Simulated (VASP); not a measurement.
# Quasiparticle energies of HfS2 in VASP, part 2 of 4

Aim: the quasiparticle gap of HfS2, and what it costs to get it. The cell is of the CdI2 type, one of the forms listed for this formula. The start joins lattice constants measured in a paper with the fractional positions of a database entry.

VASP 6.6.1, plane waves and PAW; the level of theory is named at each step.

So far, gap on the k-mesh (eV): step 3 (empty bands, functional PBE) 0.997.

### Step 4. evGW0

This step: evGW0 on PBE; plane waves and PAW (Hf_sv_GW, S_GW) (VASP 6.6.1).

The lowest NBANDSGW levels in G are updated for four passes while W stays fixed, so the result depends less on the starting levels.

The input, INCAR:

```
SYSTEM = HfS2
PREC = Accurate
ENCUT = 330
ISMEAR = 0
SIGMA = 0.01
LREAL = .FALSE.
GGA = PE
NBANDS = 432
LASPH = .TRUE.
ALGO = EVGW0
NELMGW = 4
ENCUTGW = 200
NOMEGA = 48
PRECFOCK = Fast
NBANDSGW = 24
LWAVE = .FALSE.
LCHARG = .FALSE.
```

The input, POSCAR:

```
HfS2
1.0
    3.6350000000      0.0000000000      0.0000000000
   -1.8175000000      3.1480020000      0.0000000000
    0.0000000000      0.0000000000      5.8500000000
Hf S
1 2
Direct
    0.0000000000      0.0000000000      0.0000000000
    0.6666666700      0.3333333300      0.7531927089
    0.3333333300      0.6666666700      0.2468072911
```

The input, KPOINTS:

```
Automatic mesh
0
Gamma
6 6 4
0 0 0
```

The projector-augmented-wave data sets are Hf_sv_GW and S_GW (PBE family, release 64).

The run is started by

```bash
mpirun -np 8 vasp_std
```

The log of the run:

```text
[banner, memory and clock lines left out]
running    8 mpi-ranks, on    1 nodes
 distrk:  each k-point on    8 cores,    1 groups
 distr:  one band on    1 cores,    8 groups

 POSCAR found type information on POSCAR HfS
 POSCAR found :  2 types and       3 ions
 [... a notice as in an earlier step ...]

|                                                                             |
|           W    W    AA    RRRRR   N    N  II  N    N   GGGG   !!!           |
|           W    W   A  A   R    R  NN   N  II  NN   N  G    G  !!!           |
|           W    W  A    A  R    R  N N  N  II  N N  N  G       !!!           |
|           W WW W  AAAAAA  RRRRR   N  N N  II  N  N N  G  GGG   !            |
|           WW  WW  A    A  R   R   N   NN  II  N   NN  G    G                |
|           W    W  A    A  R    R  N    N  II  N    N   GGGG   !!!           |
|                                                                             |
|     The default for ENCUTGWSOFT is different in this version of VASP.       |
|     please manually set ENCUTGWSOFT =200 in the INCAR file.                 |
|                                                                             |

 LDA part: xc-table for (Slater+PW92), standard interpolation
 found WAVECAR, reading the header
 POSCAR, INCAR and KPOINTS ok, starting setup
 FFT: planning ... GRIDC
 FFT: planning ... GRID_SOFT
 FFT: planning ... GRID
 reading WAVECAR
 the WAVECAR file was read successfully
 initial charge from wavefunction
 available memory per node:     31.99 GB, setting MAXMEM to     32761

 The Fermi energy was updated, please check that it is located mid-gap
 values below the HOMO (VB) or above the LUMO (CB) will cause erroneous energies
 E-fermi :   5.1878

 calculate exact exchange contribution
 the WAVEDER file was read successfully
|                                                                             |
|           W    W    AA    RRRRR   N    N  II  N    N   GGGG   !!!           |
|           W    W   A  A   R    R  NN   N  II  NN   N  G    G  !!!           |
|           W    W  A    A  R    R  N N  N  II  N N  N  G       !!!           |
|           W WW W  AAAAAA  RRRRR   N  N N  II  N  N N  G  GGG   !            |
|           WW  WW  A    A  R   R   N   NN  II  N   NN  G    G                |
|           W    W  A    A  R    R  N    N  II  N    N   GGGG   !!!           |
|                                                                             |
|     Automatic setting of frequency mesh for GW failed. Frequency mesh       |
|     properly not suitable for determining QP energies. Consider             |
|     increasing number of kpoints.                                           |
|                                                                             |

energies w=
    0.000    0.000    0.933    0.000    1.863    0.000    2.785    0.000
    3.696    0.000    4.594    0.000    5.477    0.000    6.345    0.000
    7.196    0.000    8.031    0.000    8.851    0.000    9.658    0.000
   10.453    0.000   11.239    0.000   12.018    0.000   12.794    0.000
   13.568    0.000   14.344    0.000   15.126    0.000   15.917    0.000
   16.722    0.000   17.545    0.000   18.391    0.000   19.266    0.000
   20.175    0.000   21.126    0.000   22.128    0.000   23.191    0.000
   24.326    0.000   25.546    0.000   26.871    0.000   28.320    0.000
   29.920    0.000   31.704    0.000   33.715    0.000   36.010    0.000
   38.661    0.000   41.772    0.000   45.482    0.000   49.994    0.000
   55.610    0.000   62.795    0.000   72.320    0.000   85.536    0.000
  105.072    0.000  136.794    0.000  197.019    0.000  354.516    0.000
 responsefunction array rank=     448
 LDA part: xc-table for (Slater+PW92), standard interpolation

 min. memory requirement per mpi rank    542.4 MB, per node   4339.5 MB

 allocating   6 responsefunctions rank=   448
 shmem allocating  48 responsefunctions rank=   448
 response function shared by NCSHMEM nodes    1
 Doing            6  frequencies on each core in blocks of           48
NQ=   1    0.0000    0.0000    0.0000,
|.........|.........|.........|.........|.........|.........|.........|.........
 performed       1949000 updates of chi_q(r,r)
 total number of BLAS operations       2685.59 Gflops
NQ=   2    0.1667    0.0000    0.0000,
|.........|.........|.........|.........|.........|.........|.........|.........
 performed       5764000 updates of chi_q(r,r)
 total number of BLAS operations       8147.11 Gflops
NQ=   3    0.3333    0.0000    0.0000,
|.........|.........|.........|.........|.........|.........|.........|.........
 performed       9579000 updates of chi_q(r,r)
 total number of BLAS operations      13817.16 Gflops
NQ=   4    0.5000    0.0000    0.0000,
|.........|.........|.........|.........|.........|.........|.........|.........
 performed      12295000 updates of chi_q(r,r)
 total number of BLAS operations      17797.99 Gflops
NQ=   5    0.1667    0.1667    0.0000,
|.........|.........|.........|.........|.........|.........|.........|.........
 performed      16110000 updates of chi_q(r,r)
 total number of BLAS operations      23285.37 Gflops
NQ=   6    0.3333    0.1667    0.0000,
|.........|.........|.........|.........|.........|.........|.........|.........
 performed      20547000 updates of chi_q(r,r)
 total number of BLAS operations      30002.86 Gflops
NQ=   7    0.3333    0.3333    0.0000,
|.........|.........|.........|.........|.........|.........|.........|.........
 performed      22910000 updates of chi_q(r,r)
 total number of BLAS operations      33630.87 Gflops
NQ=   8    0.0000    0.0000    0.2500,
|.........|.........|.........|.........|.........|.........|.........|.........
 performed      25273000 updates of chi_q(r,r)
 total number of BLAS operations      37176.51 Gflops
NQ=   9    0.1667    0.0000    0.2500,
|.........|.........|.........|.........|.........|.........|.........|.........
 performed      29088000 updates of chi_q(r,r)
 total number of BLAS operations      42794.07 Gflops
NQ=  10    0.0000    0.1667    0.2500,
|.........|.........|.........|.........|.........|.........|.........|.........
 performed      32861000 updates of chi_q(r,r)
 total number of BLAS operations      48350.57 Gflops
NQ=  11    0.3333    0.0000    0.2500,
|.........|.........|.........|.........|.........|.........|.........|.........
 performed      36676000 updates of chi_q(r,r)
 total number of BLAS operations      54020.62 Gflops
NQ=  12    0.0000    0.3333    0.2500,
|.........|.........|.........|.........|.........|.........|.........|.........
 performed      40449000 updates of chi_q(r,r)
[...]
|.........|.........|.........|.........|.........|.........|.........|.........
 performed      48701000 updates of chi_q(r,r)
 total number of BLAS operations      72079.30 Gflops
NQ=  15    0.3333    0.1667    0.2500,
|.........|.........|.........|.........|.........|.........|.........|.........
 performed      53138000 updates of chi_q(r,r)
 total number of BLAS operations      78521.70 Gflops
NQ=  16   -0.1667    0.5000    0.2500,
|.........|.........|.........|.........|.........|.........|.........|.........
 performed      57575000 updates of chi_q(r,r)
 total number of BLAS operations      84964.10 Gflops
NQ=  17    0.3333    0.3333    0.2500,
|.........|.........|.........|.........|.........|.........|.........|.........
 performed      60187000 updates of chi_q(r,r)
 total number of BLAS operations      88757.30 Gflops
NQ=  18    0.0000    0.0000    0.5000,
|.........|.........|.........|.........|.........|.........|.........|.........
 performed      62136000 updates of chi_q(r,r)
 total number of BLAS operations      91859.09 Gflops
NQ=  19    0.1667    0.0000    0.5000,
|.........|.........|.........|.........|.........|.........|.........|.........
 performed      65951000 updates of chi_q(r,r)
 total number of BLAS operations      97661.46 Gflops
NQ=  20    0.3333    0.0000    0.5000,
|.........|.........|.........|.........|.........|.........|.........|.........
 performed      69766000 updates of chi_q(r,r)
 total number of BLAS operations     103305.24 Gflops
NQ=  21    0.5000    0.0000    0.5000,
|.........|.........|.........|.........|.........|.........|.........|.........
 performed      72482000 updates of chi_q(r,r)
 total number of BLAS operations     107360.82 Gflops
NQ=  22    0.1667    0.1667    0.5000,
|.........|.........|.........|.........|.........|.........|.........|.........
 performed      76297000 updates of chi_q(r,r)
 total number of BLAS operations     112952.22 Gflops
NQ=  23    0.3333    0.1667    0.5000,
|.........|.........|.........|.........|.........|.........|.........|.........
 performed      80734000 updates of chi_q(r,r)
 total number of BLAS operations     119516.18 Gflops
NQ=  24    0.3333    0.3333    0.5000,
|.........|.........|.........|.........|.........|.........|.........|.........
 performed      83097000 updates of chi_q(r,r)
 total number of BLAS operations     123244.26 Gflops
 resolving degeneracies of screened two electron integrals

 calculate QP shifts <psi_nk| G(iteration)W_0 |psi_nk>: iteration 3
 allocating   6 responsefunctions rank=   448
 shmem allocating  48 responsefunctions rank=   448
 response function shared by NCSHMEM nodes    1
 Doing            6  frequencies on each core in blocks of           48
NQ=   1    0.0000    0.0000    0.0000,
|.........|.........|.........|.........|.........|.........|.........|.........
 performed       1949000 updates of chi_q(r,r)
 total number of BLAS operations       2685.59 Gflops
NQ=   2    0.1667    0.0000    0.0000,
|.........|.........|.........|.........|.........|.........|.........|.........
 performed       5764000 updates of chi_q(r,r)
 total number of BLAS operations       8147.11 Gflops
NQ=   3    0.3333    0.0000    0.0000,
|.........|.........|.........|.........|.........|.........|.........|.........
 performed       9579000 updates of chi_q(r,r)
 total number of BLAS operations      13817.16 Gflops
NQ=   4    0.5000    0.0000    0.0000,
|.........|.........|.........|.........|.........|.........|.........|.........
 performed      12295000 updates of chi_q(r,r)
 total number of BLAS operations      17797.99 Gflops
NQ=   5    0.1667    0.1667    0.0000,
|.........|.........|.........|.........|.........|.........|.........|.........
 performed      16110000 updates of chi_q(r,r)
 total number of BLAS operations      23285.37 Gflops
NQ=   6    0.3333    0.1667    0.0000,
|.........|.........|.........|.........|.........|.........|.........|.........
 performed      20547000 updates of chi_q(r,r)
 total number of BLAS operations      30002.86 Gflops
NQ=   7    0.3333    0.3333    0.0000,
|.........|.........|.........|.........|.........|.........|.........|.........
 performed      22910000 updates of chi_q(r,r)
 total number of BLAS operations      33630.87 Gflops
NQ=   8    0.0000    0.0000    0.2500,
|.........|.........|.........|.........|.........|.........|.........|.........
 performed      25273000 updates of chi_q(r,r)
 total number of BLAS operations      37176.51 Gflops
NQ=   9    0.1667    0.0000    0.2500,
|.........|.........|.........|.........|.........|.........|.........|.........
 performed      29088000 updates of chi_q(r,r)
 total number of BLAS operations      42794.07 Gflops
NQ=  10    0.0000    0.1667    0.2500,
|.........|.........|.........|.........|.........|.........|.........|.........
 performed      32861000 updates of chi_q(r,r)
 total number of BLAS operations      48350.57 Gflops
NQ=  11    0.3333    0.0000    0.2500,
|.........|.........|.........|.........|.........|.........|.........|.........
 performed      36676000 updates of chi_q(r,r)
 total number of BLAS operations      54020.62 Gflops
NQ=  12    0.0000    0.3333    0.2500,
|.........|.........|.........|.........|.........|.........|.........|.........
 performed      40449000 updates of chi_q(r,r)
 total number of BLAS operations      59629.05 Gflops
NQ=  13    0.5000    0.0000    0.2500,
|.........|.........|.........|.........|.........|.........|.........|.........
 performed      44264000 updates of chi_q(r,r)
 total number of BLAS operations      65484.78 Gflops
NQ=  14    0.1667    0.1667    0.2500,
|.........|.........|.........|.........|.........|.........|.........|.........
 performed      48701000 updates of chi_q(r,r)
 total number of BLAS operations      72079.30 Gflops
NQ=  15    0.3333    0.1667    0.2500,
|.........|.........|.........|.........|.........|.........|.........|.........
 performed      53138000 updates of chi_q(r,r)
 total number of BLAS operations      78521.70 Gflops
NQ=  16   -0.1667    0.5000    0.2500,
|.........|.........|.........|.........|.........|.........|.........|.........
 performed      57575000 updates of chi_q(r,r)
 total number of BLAS operations      84964.10 Gflops
NQ=  17    0.3333    0.3333    0.2500,
|.........|.........|.........|.........|.........|.........|.........|.........
 performed      60187000 updates of chi_q(r,r)
 total number of BLAS operations      88757.30 Gflops
NQ=  18    0.0000    0.0000    0.5000,
|.........|.........|.........|.........|.........|.........|.........|.........
 performed      62136000 updates of chi_q(r,r)
 total number of BLAS operations      91859.09 Gflops
NQ=  19    0.1667    0.0000    0.5000,
|.........|.........|.........|.........|.........|.........|.........|.........
 performed      65951000 updates of chi_q(r,r)
 total number of BLAS operations      97661.46 Gflops
NQ=  20    0.3333    0.0000    0.5000,
|.........|.........|.........|.........|.........|.........|.........|.........
 performed      69766000 updates of chi_q(r,r)
 total number of BLAS operations     103305.24 Gflops
NQ=  21    0.5000    0.0000    0.5000,
|.........|.........|.........|.........|.........|.........|.........|.........
 performed      72482000 updates of chi_q(r,r)
 total number of BLAS operations     107360.82 Gflops
NQ=  22    0.1667    0.1667    0.5000,
|.........|.........|.........|.........|.........|.........|.........|.........
 performed      76297000 updates of chi_q(r,r)
 total number of BLAS operations     112952.22 Gflops
NQ=  23    0.3333    0.1667    0.5000,
|.........|.........|.........|.........|.........|.........|.........|.........
 performed      80734000 updates of chi_q(r,r)
 total number of BLAS operations     119516.18 Gflops
NQ=  24    0.3333    0.3333    0.5000,
|.........|.........|.........|.........|.........|.........|.........|.........
 performed      83097000 updates of chi_q(r,r)
 total number of BLAS operations     123244.26 Gflops
 resolving degeneracies of screened two electron integrals

 calculate QP shifts <psi_nk| G(iteration)W_0 |psi_nk>: iteration 4
 entering main loop
```

It took 69 min on 8 MPI ranks of AMD EPYC 9R45, shared host; peak memory 4.4 GiB; 9 h of CPU time.

### A fault in the set-up: too few frequencies

One thing was left open. The log of the run of step 4 says:

```text
 -----------------------------------------------------------------------------
|                                                                             |
|           W    W    AA    RRRRR   N    N  II  N    N   GGGG   !!!           |
|           W    W   A  A   R    R  NN   N  II  NN   N  G    G  !!!           |
|           W    W  A    A  R    R  N N  N  II  N N  N  G       !!!           |
|           W WW W  AAAAAA  RRRRR   N  N N  II  N  N N  G  GGG   !            |
|           WW  WW  A    A  R   R   N   NN  II  N   NN  G    G                |
|           W    W  A    A  R    R  N    N  II  N    N   GGGG   !!!           |
|                                                                             |
|     Automatic setting of frequency mesh for GW failed. Frequency mesh       |
|     properly not suitable for determining QP energies. Consider             |
|     increasing number of kpoints.                                           |
|                                                                             |
 -----------------------------------------------------------------------------
```

The input set NOMEGA = 48 and nothing else about the grid, which reaches 355 eV with a spacing of 0.79 eV near 10 eV. Its first step, 0.93 eV, is too large beside a starting gap of 1.00 eV. The warning suggests more k points, but the grid itself can be refined on the same mesh. Unless CSHIFT is set, fewer frequencies also mean a wider broadening of the response, and a wide broadening shifts the quasiparticle levels.

The cure is more frequencies, with the end of the grid's dense part (OMEGAMAX) set by hand. CSHIFT is fixed as well, or the broadening would change with every grid. After a fresh ground state and empty bands, the GW step runs with these changes:

```diff
-NOMEGA = 48
+NOMEGA = 384
+MAXMEM = 1400
+OMEGAMAX = 30
+CSHIFT = 0.2
```

MAXMEM only caps each rank's memory. One finer run alone wouldn't show convergence, so it is part of a series:

| run | NOMEGA | OMEGAMAX (eV) | CSHIFT (eV) | spacing near 10 eV (eV) | grid warning | gap (eV) | wall time |
| --- | --- | --- | --- | --- | --- | --- | --- |
| first run | 48 | default | default | 0.79 | yes | 2.391 | 69 min |
| the same again | 48 | default | default | 0.79 | yes | 2.390 | 50 min |
| test | 192 | 30 | 0.4 | 0.31 | no | 2.175 | 64 min |
| test | 192 | 30 | 0.2 | 0.31 | no | 2.149 | 63 min |
| rerun | 384 | 30 | 0.2 | 0.15 | no | 2.146 | 88 min |

Doubling the grid from 192 to 384 points moves the gap by 3 meV, and the warning is gone. Halving the broadening from 0.4 to 0.2 eV moves it by 26 meV. That leaves about 0.03 eV of doubt from the frequency integration. The first run was on 8 MPI ranks of AMD EPYC 9R45 (Zen 5), shared host. The new runs used another build of VASP 6.6.1, on 27 MPI ranks of AMD EPYC (Zen 3) in a virtual machine, shared host.

The quasiparticle gap on this mesh is 2.15 eV, not 2.39 eV: the first grid put it 0.24 eV (11 %) too high. The GW correction to the starting gap is +1.15 eV in place of +1.39 eV. The smallest direct gap goes from 3.32 to 3.06 eV. Anything else that rests on VASP's first quasiparticle levels still carries the first grid's error. The reruns keep the bands, response cutoff and k mesh of the first, so they say nothing about convergence in those.

[end of part 2 of 4]

[Lines on the potential files, build, host, timing and source positions are cut from VASP's logs without a mark.]

[Logs are printed without paths, hosts, clocks, repeated set-up lines and the standing remarks that a program may print on its own settings, such as how far it seeks lower states.]

[Hosts, paths, dates, database ids (printed as entryN), source tags and the programs' standing remarks are cut or masked in the printed files.]

[Pressures printed for these runs are not shown converged in the cutoff: they can be off by several GPa and have the wrong sign.]

[In band tables of VASP the shares of atoms and orbitals are scaled to a sum of 1 inside the atoms' spheres.]
